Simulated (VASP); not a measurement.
Wanted: the native input for a VASP 6.6.1 run.

```
Task                   : single point
Functional             : PBE
Potentials or basis    : VASP PAW PBE potentials, release 64 (Mg_sv, Be, S)
Cutoff                 : 600 eV
k mesh                 : 5 × 5 × 1
Occupations            : gaussian, width 0.2 eV
Spin                   : no spin polarisation
Dipole correction      : no
Further INCAR settings : ALGO = Normal; EDIFF = 1e-06; NBANDS = 41
```

The structure of MgBeS3 lies in POSCAR:

```
MgBeS3
1.0
    3.7380052751      0.0000000000      0.0000000000
   -1.8690026375      3.2372075277      0.0000000000
    0.0000000000      0.0000000000     15.0433794636
Mg Be S
2 2 6
Direct
    0.3333333333      0.6666666667      0.8405723119
    0.6666666667      0.3333333333      0.1594276881
    0.3333333333      0.6666666667      0.3785359389
    0.6666666667      0.3333333333      0.6214640611
    0.0000000000      0.0000000000      0.0687205294
    0.0000000000      0.0000000000      0.9312794706
    0.3333333333      0.6666666667      0.2483475818
    0.6666666667      0.3333333333      0.7516524182
    0.0000000000      0.0000000000      0.4243053258
    0.0000000000      0.0000000000      0.5756946742
```

One way to write it, as run:

INCAR

```
SYSTEM = MgBeS3
ALGO = Normal ; EDIFF = 1E-6
ENCUT = 600 ; GGA = PE
GGA_COMPAT = .FALSE. ; ISIF = 2
ISMEAR = 0 ; LASPH = .TRUE.
LCHARG = .FALSE. ; LREAL = .FALSE.
LWAVE = .FALSE. ; NBANDS = 41
NELM = 120 ; PREC = Accurate
SIGMA = 0.2
```

KPOINTS

```
k-points
0
G
  5 5 1
  0 0 0
```

Potentials or basis: VASP PAW PBE potentials, release 64 (Mg_sv, Be, S).

Run with:

```console
$ cat potpaw_PBE.64/Mg_sv/POTCAR potpaw_PBE.64/Be/POTCAR potpaw_PBE.64/S/POTCAR > POTCAR
$ mpirun -np 1 vasp_std > vasp.out
```

It gave:

```yaml
Pressure: -0.1 GPa
Largest_force: 0.110 eV/Å
Band_gap_on_the_k_mesh: 0.10 eV, direct
```

Caveat: the cutoff is under 1.25 times the usual one of these potentials, so pressure, stress and relaxed cells hold a basis-set (Pulay) error.

Run time: 98 s on 1 thread of Intel(R) Xeon(R) Platinum 8259CL CPU @ 2.50GHz (Skylake/Cascade Lake), with other jobs on the host, peak memory 0.32 GiB.

A closer look at the VASP input:

There is a fault in the input of the VASP run above. ENCUT = 600 eV leaves little margin over the default cutoff (ENMAX) of the Mg_sv potential. An incomplete basis shows most in the stress, where it acts as a false pressure (Pulay stress), and so also in a relaxed cell. The usual choice for stresses is about 1.3 times the largest ENMAX.

So the calculation was run again with this line in the INCAR, all else as before:

```
ENCUT = 650
```

|  | first run | second run |
| --- | --- | --- |
| pressure (GPa) | -0.11 | -0.17 |
| gap on the k mesh (eV) | 0.10 | 0.10 |
| largest force on an atom (eV/Å) | 0.110 | 0.109 |

Here the changes are small in absolute terms, which could only be known by checking.

Both runs used VASP 6.6.1, the later one in a build with local bug fixes that don't change this comparison. The second took 63 s on one core of an Intel Xeon 6975P-C, on a shared host.
